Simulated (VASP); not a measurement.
# ZnSnN2 (P1) in VASP: relaxation of cell and atoms with PBE

Aim: the relaxation of cell and atoms of ZnSnN2 with PBE.

All numbers are computed with VASP 6.6.1; they aren't measurements. Logs are shortened: lines on timing, memory, paths and dates and some standing lists are left out, and cuts for length are marked.

**1. The crystal as given**

The typed cell holds 8 atoms: a = 5.864 Å, b = 5.874 Å, c = 6.012 Å, α = 131.39°, β = 132.57°, γ = 69.71°.

The cell was built by a generator and needn't be a form met in nature.

**2. Relaxation of cell and atoms, PBE**

INCAR reads:

```
PREC     = Normal         # precision mode
ENCUT    = 520            # plane-wave cutoff, eV
EDIFF    = 1E-5           # SCF threshold, eV
ISMEAR   = 0              # smearing method
SIGMA    = 0.15           # smearing width, eV
LREAL    = Auto         
LASPH    = True           # aspherical terms in the spheres
NELM     = 80             # most SCF steps
ALGO     = Fast           # electronic algorithm
ISIF     = 3              # what is computed and relaxed
LWAVE    = False          # write WAVECAR
LCHARG   = False          # write CHGCAR
GGA      = PE             # functional
IBRION   = 2              # ionic algorithm
NSW      = 110            # ionic steps
EDIFFG   = -0.03          # ionic threshold
ISYM     = 0            
KPAR     = 8
```

KPOINTS reads:

```
Automatic mesh
0
Gamma
  7 7 7
```

POSCAR reads:

```
ZnSnN2
1.0
   -2.4389338800      2.2972219500      4.8122189400
    2.3622327800     -2.3880901600      4.8192546900
    2.5306470300      2.4798033000     -4.8573464200
Zn Sn N
2 2 4
Direct
    0.7179932300      0.2264770800      0.4769968400
    0.0017878200      0.9759973600      0.9523163800
    0.2444170200      0.7710885600      0.5255678500
    0.4739274000      0.5563824400      0.0172122200
    0.8418230100      0.3538943700      0.9865416000
    0.6216603800      0.5871074400      0.4979574000
    0.3554216900      0.9047520500      0.9646372600
    0.0975023400      0.1260199300      0.4680932900
```

Potentials or basis: VASP PAW PBE potentials, release 64 (Zn, Sn_d, N).

Launch:

```bash
> cat potpaw_PBE.64/Zn/POTCAR potpaw_PBE.64/Sn_d/POTCAR potpaw_PBE.64/N/POTCAR > POTCAR
> mpirun -np 8 vasp_std > vasp.out
```

OUTCAR:

```text
PREC = Normal
   ENCUT = 520
   EDIFF = 1E-5
   ISMEAR = 0
   LREAL = Auto
   LASPH = True
   NELM = 80
   ISIF = 3
   GGA = PE
   IBRION = 2
   NSW = 110
   EDIFFG = -0.03
   ISYM = 0

 ion  position               nearest neighbor table
   1  0.718  0.226  0.477-   6 1.93   7 1.95   8 2.12   5 2.19   4 3.06   3 3.29   3 3.32
   2  0.002  0.976  0.952-   7 1.93   5 2.02   6 2.17   8 2.25   4 3.00   3 3.12   4 3.27
   3  0.244  0.771  0.526-   7 1.82   8 2.12   6 2.17   5 2.29   2 3.12   4 3.24   1 3.29   1 3.32
                             4 3.39   4 3.47   4 3.57
   4  0.474  0.556  0.017-   7 2.08   5 2.14   8 2.27   6 2.27   2 3.00   1 3.06   3 3.24   2 3.27
                             3 3.39   3 3.47   3 3.57
   5  0.842  0.354  0.987-   2 2.02   4 2.14   1 2.19   3 2.29
   6  0.622  0.587  0.498-   1 1.93   2 2.17   3 2.17   4 2.27
   7  0.355  0.905  0.965-   3 1.82   2 1.93   1 1.95   4 2.08
   8  0.098  0.126  0.468-   1 2.12   3 2.12   2 2.25   4 2.27

IMPORTANT INFORMATION: All symmetrisations will be switched off!
NOSYMM: (Re-)initialisation of all symmetry stuff for point group C_1.

----------------------------------------------------------------------------------------

                                     Primitive cell

  volume of cell :     112.5030

  direct lattice vectors                    reciprocal lattice vectors
    -2.438933880  2.297221950  4.812218940    -0.003120117  0.210394540  0.105786393
     2.362232780 -2.388090160  4.819254690     0.205254621 -0.002944640  0.105433054
     2.530647030  2.479803300 -4.857346420     0.200553867  0.205518308  0.003536093

  length of vectors
     5.863708578  5.874379464  6.012271870     0.235512969  0.230768844  0.287179617

  position of ions in fractional coordinates (direct lattice)
     0.717993230  0.226477080  0.476996840
     0.001787820  0.975997360  0.952316380
     0.244417020  0.771088560  0.525567850
     0.473927400  0.556382440  0.017212220
     0.841823010  0.353894370  0.986541600
     0.621660380  0.587107440  0.497957400
     0.355421690  0.904752050  0.964637260
     0.097502340  0.126019930  0.468093290

  ion indices of the primitive-cell ions
   primitive index   ion index
                 1           1
                 2           2
                 3           3
                 4           4
                 5           5
                 6           6
                 7           7
                 8           8

----------------------------------------------------------------------------------------

 KPOINTS: Automatic mesh

Automatic generation of k-mesh.
 Grid dimensions read from file:
 generate k-points for:    7    7    7

 Generating k-lattice:

  Cartesian coordinates                     Fractional coordinates (reciprocal lattice)
    -0.000445731  0.030056363  0.015112342     0.142857143  0.000000000  0.000000000
     0.029322089 -0.000420663  0.015061865    -0.000000000  0.142857143  0.000000000
     0.028650552  0.029359758  0.000505156    -0.000000000  0.000000000  0.142857143

  Length of vectors
     0.033644710  0.032966978  0.041025660

  Shift w.r.t. Gamma in fractional coordinates (k-lattice)
     0.000000000  0.000000000  0.000000000

 Subroutine IBZKPT returns following result:
 ===========================================

 Found    172 irreducible k-points:

 Following reciprocal coordinates:
            Coordinates               Weight
  0.000000  0.000000  0.000000      1.000000
  0.142857  0.000000  0.000000      2.000000
  0.285714  0.000000  0.000000      2.000000
  0.428571  0.000000  0.000000      2.000000
  0.000000  0.142857  0.000000      2.000000
  0.142857  0.142857  0.000000      2.000000
[... 16 lines left out ...]
 -0.428571  0.428571 -0.000000      2.000000
 -0.285714  0.428571  0.000000      2.000000
 [... further k-points ...]
   k-points           NKPTS =    172   k-points in BZ     NKDIM =    172   number of bands    NBANDS=     43
   number of dos      NEDOS =    301   number of ions     NIONS =      8
   total plane-waves  NPLWV =  46656
   dimension x,y,z NGX =    36 NGY =   36 NGZ =   36
   dimension x,y,z NGXF=    72 NGYF=   72 NGZF=   72
   ions per type =               2   2   4
   NGX,Y,Z   is equivalent  to a cutoff of  10.21, 10.19,  9.95 a.u.
   NGXF,Y,Z  is equivalent  to a cutoff of  20.41, 20.38, 19.91 a.u.
 SYSTEM =  unknown system
   PREC   = normal    normal or accurate (medium, high low for compatibility)
   ISTART =      0    job   : 0-new  1-cont  2-samecut
   ICHARG =      2    charge: 1-file 2-atom 10-const
   ISPIN  =      1    spin polarized calculation?
   LNONCOLLINEAR =      F non collinear calculations
   LSORBIT =      F    spin-orbit coupling
   LASPH  =      T    aspherical Exc in radial PAW
   ENCUT  =  520.0 eV  38.22 Ry    6.18 a.u.  10.90 10.92 11.18*2*pi/ulx,y,z
   NELM   =     80;   NELMIN=  2; NELMDL= -5     # of ELM steps
   EDIFF  = 0.1E-04   stopping-criterion for ELM
   LREAL  =      T    real-space projection
   EDIFFG = -.3E-01   stopping-criterion for IOM
   NSW    =    110    number of steps for IOM
   IBRION =      2    ionic relax: 0-MD 1-quasi-New 2-CG
   NFREE  =      1    steps in history (QN), initial steepest desc. (CG)
   ISIF   =      3    stress and relaxation
   ISYM   =      0    0-nonsym 1-usesym 2-fastsym
   POTIM  = 0.5000    time-step for ionic-motion
   TEBEG  =    0.0;   TEEND  =   0.0 temperature during run
   PSTRESS=    0.0 pullay stress
   NELECT =      72.0000    total number of electrons
   NUPDOWN=      -1.0000    fix difference up-down
   EMIN   =  10.00;   EMAX   =-10.00  energy-range for DOS
   EFERMI =   0.00;   METHOD = LEGACY
   ISMEAR =     0;   SIGMA  =   0.15  broadening in eV -4-tet -1-fermi 0-gaus
   EFERMI_NEDOS =   21; number of points for ismear=-14 and -15
   IALGO  =     68    algorithm
   IMIX   =      4    mixing-type and parameters
     AMIX     =   0.40;   BMIX     =  1.00
     AMIX_MAG =   1.60;   BMIX_MAG =  1.00
  volume/ion in A,a.u.               =      14.06        94.90
  Fermi-wavevector in a.u.,A,eV,Ry     =   1.410796  2.666018 27.080303  1.990346
  Thomas-Fermi vector in A             =   2.532713
   LORBIT       =      0    0 simple, 1 ext, 2 COOP (PROOUT), +10 PAW based schemes
   GGA     = PE    functional components
   LHFCALC =     F    Hartree Fock is set to
   AEXX    =    0.0000 exact exchange contribution
   IVDW    =     0    specifies the selected vdW correction
   LEPSILON=     F    determine dielectric tensor
   LRPA    =     F    only Hartree local field effects (RPA)
 conjugate gradient relaxation of ions
 non-spin polarized calculation
 RMM-DIIS sequential band-by-band and
 Gauss-broadening in eV      SIGMA  =   0.15
  energy-cutoff  :      520.00
  volume of cell :      112.50
 maximum number of plane-waves:      3048
   NGX = 21   NGY = 21   NGZ = 23

--------------------------------------- Ionic step        1  -------------------------------------------

 number of electron      72.0000016 magnetization

 Free energy of the ion-electron system (eV)
  ---------------------------------------------------
  ext. energy  EPLUGINS =         0.00000000
  ---------------------------------------------------
  free energy    TOTEN  =       -40.42173873 eV

  energy without entropy =      -40.42046515  energy(sigma->0) =      -40.42110194

------------------------ aborting loop because EDIFF is reached ----------------------------------------

  FORCE on cell =-STRESS in cart. coord.  units (eV):
  Direction    XX          YY          ZZ          XY          YZ          ZX
  --------------------------------------------------------------------------------------
  -------------------------------------------------------------------------------------
  Total        1.7642269      3.0857784      1.5178887      0.4748218     -2.7871815     -3.0409932
  in kB       25.1247040     43.9451795     21.6165521      6.7620303    -39.6928017    -43.3073849
  external PRESSURE =      30.2288118 kB  Pullay stress =       0.0000000 kB
[... 107 lines left out ...]
  FREE ENERGIE OF THE ION-ELECTRON SYSTEM (eV)
  ---------------------------------------------------
  free  energy   TOTEN  =       -41.9515190635 eV

  energy  without entropy=      -41.9503439007  energy(sigma->0) =      -41.95093148

[... ionic steps 4 to 13 ...]

--------------------------------------- Ionic step       14  -------------------------------------------

 number of electron      71.9999995 magnetization

------------------------ aborting loop because EDIFF is reached ----------------------------------------

  FORCE on cell =-STRESS in cart. coord.  units (eV):
  Direction    XX          YY          ZZ          XY          YZ          ZX
  --------------------------------------------------------------------------------------
  -------------------------------------------------------------------------------------
  Total       -0.0305774      0.1069997      0.0118592      0.0187930      0.0855312      0.0545810
  in kB       -0.4394938      1.5379225      0.1704546      0.2701142      1.2293518      0.7845010
  external PRESSURE =       0.4229611 kB  Pullay stress =       0.0000000 kB
[... 69 lines left out ...]
  energy  without entropy=      -42.8380683095  energy(sigma->0) =      -42.83871604

--------------------------------------- Ionic step       16  -------------------------------------------

 number of electron      71.9999996 magnetization

 Free energy of the ion-electron system (eV)
  ---------------------------------------------------
  ext. energy  EPLUGINS =         0.00000000
  ---------------------------------------------------
  free energy    TOTEN  =       -42.83990754 eV

  energy without entropy =      -42.83861008  energy(sigma->0) =      -42.83925881

 E-fermi :   5.1196     XC(G=0): -10.9016

 val. band max:        4.9999907516   @ k =   0.0000   0.0000   0.0000
 cond. band min:       5.9428118827   @ k =  -0.1429  -0.1429   0.1429
 fundamental gap:      0.9428211311
 Fermi energy:         5.1196136384

 k-point     1 :       0.0000    0.0000    0.0000
  band No.  band energies     occupation
      1     -15.9327      2.00000
      2     -15.9324      2.00000
      3     -15.9099      2.00000
      4     -15.7586      2.00000
      5     -15.7372      2.00000
      6     -15.7363      2.00000
[... 1093 lines left out ...]
     42      11.3664      0.00000
     43      11.8695      0.00000

 [... further k-points ...]
[... 5 lines left out ...]
  --------------------------------------------------------------------------------------
  -------------------------------------------------------------------------------------
  Total       -0.0129789      0.0571930     -0.0029618      0.0350723     -0.0042196     -0.0274842
  in kB       -0.1863851      0.8213291     -0.0425340      0.5036611     -0.0605968     -0.3946913
  external PRESSURE =       0.1974700 kB  Pullay stress =       0.0000000 kB
[... 23 lines left out ...]
  FREE ENERGIE OF THE ION-ELECTRON SYSTEM (eV)
  ---------------------------------------------------
  free  energy   TOTEN  =       -42.8399075360 eV

  energy  without entropy=      -42.8386100838  energy(sigma->0) =      -42.83925881

 reached required accuracy - stopping structural energy minimisation
```

It took 15 min on 8 MPI ranks of Intel Xeon Platinum 8488C (Sapphire Rapids), shared host; peak memory 0.59 GiB.

What came out:

```yaml
Free_energy: -42.8399 eV
Relaxed_volume: 13.95 Å³/atom
Relaxed_cell: a = 5.910 Å, b = 5.914 Å, c = 5.911 Å, α = 132.04°, β = 132.12°, γ = 70.11°
Space_group_after_relaxing_to_0.05_Å: I-42d (No. 122)
Energy_gained_by_relaxing: 302.3 meV/atom
Ionic_steps: 16
Pressure_after_relaxing: 0.0 GPa
Largest_force_after_relaxing: 0.028 eV/Å
Band_gap_on_the_k_mesh: none (metal or under the smearing width)
```

Forces on the atoms (eV/Å):
```
Zn  -0.017  0.019  0.002
Zn   0.005  0.023 -0.005
Sn  -0.010 -0.018  0.000
Sn   0.003 -0.004  0.027
N   -0.002 -0.002 -0.009
N    0.019 -0.020 -0.003
N   -0.003  0.002 -0.004
N    0.004  0.001 -0.008
```

Stress tensor (GPa, compression positive):
```
-0.02  0.05 -0.04
 0.05  0.08 -0.01
-0.04 -0.01  0.00
```

The path:
| step | energy change (eV) | largest force (eV/Å) | pressure (GPa) | volume (Å³) |
| --- | --- | --- | --- | --- |
| 1 | 0.0000 | 8.0892 | 3.02 | 112.50 |
| 2 | -1.1912 | 2.7186 | -1.98 | 116.80 |
| 3 | -1.5298 | 1.7881 | -2.73 | 114.84 |
| 4 | -2.1758 | 1.2399 | -0.21 | 111.68 |
| 5 | -2.1916 | 1.3084 | 0.55 | 111.13 |
| 6 | -2.3388 | 0.5358 | 0.52 | 111.26 |
| 7 | -2.3389 | 0.5376 | 0.47 | 111.26 |
| 8 | -2.3879 | 0.3790 | -0.21 | 111.92 |
| 9 | -2.3942 | 0.4717 | -0.58 | 112.26 |
| 10 | -2.4128 | 0.1518 | -0.13 | 111.70 |
| 11 | -2.4129 | 0.1623 | 0.08 | 111.66 |
| 12 | -2.4162 | 0.0844 | -0.18 | 111.67 |
| 13 | -2.4164 | 0.0939 | -0.13 | 111.67 |
| 14 | -2.4176 | 0.0455 | 0.04 | 111.47 |
| 15 | -2.4176 | 0.0459 | 0.10 | 111.47 |
| 16 | -2.4182 | 0.0282 | 0.02 | 111.57 |

Final structure:
```yaml
crystal:
  lattice:
    - [-2.40048, 2.39861, 4.83829]
    - [2.40506, -2.39950, 4.84035]
    - [2.40102, 2.39830, -4.83941]
  atoms:
    - { symbol: Zn, position: [0.73146, 0.25053, 0.48642] }
    - { symbol: Zn, position: [0.98128, 0.00044, 0.98530] }
    - { symbol: Sn, position: [0.23244, 0.75061, 0.48703] }
    - { symbol: Sn, position: [0.48129, 0.49968, 0.98562] }
    - { symbol: N, position: [0.85711, 0.37255, 0.98352] }
    - { symbol: N, position: [0.61058, 0.62475, 0.48944] }
    - { symbol: N, position: [0.35701, 0.87840, 0.98976] }
    - { symbol: N, position: [0.10335, 0.12477, 0.48223] }
```

The «fundamental gap» in VASP's log is the distance between the sampled levels on either side of the Fermi energy, which even a metal has on a finite mesh.

A closer look at the VASP input:

There is a warning in the output of the VASP run above:

```
You have a (more or less) 'small supercell' and for smaller cells
it is recommended to use the reciprocal-space projection scheme!
The real-space optimization is not efficient for small cells and it
is also less accurate ...
Therefore, set LREAL=.FALSE. in the INCAR file.
```

LREAL = Auto evaluates the projectors on a real-space grid. That approximation is meant to save time in large cells, and LREAL = .FALSE. avoids its error.

So the calculation was run again with this line in the INCAR, and nothing else changed:

```
LREAL = .FALSE.
```

The warning no longer appears.

|  | first run | second run |
| --- | --- | --- |
| energy per atom, σ → 0 (eV) | -5.3549 | -5.3545 |
| relaxed volume per atom (Å³) | 13.95 | 13.96 |
| relaxed length of the first cell vector (Å) | 5.910 | 5.912 |
| relaxed length of the second cell vector (Å) | 5.914 | 5.914 |
| relaxed length of the third cell vector (Å) | 5.911 | 5.912 |

Here the values hardly move, which could only be known by checking.

Both runs used VASP 6.6.1, the later one in a build with local bug fixes. The second took 101 min on one core of an Intel Xeon Platinum 8375C, on a shared host.
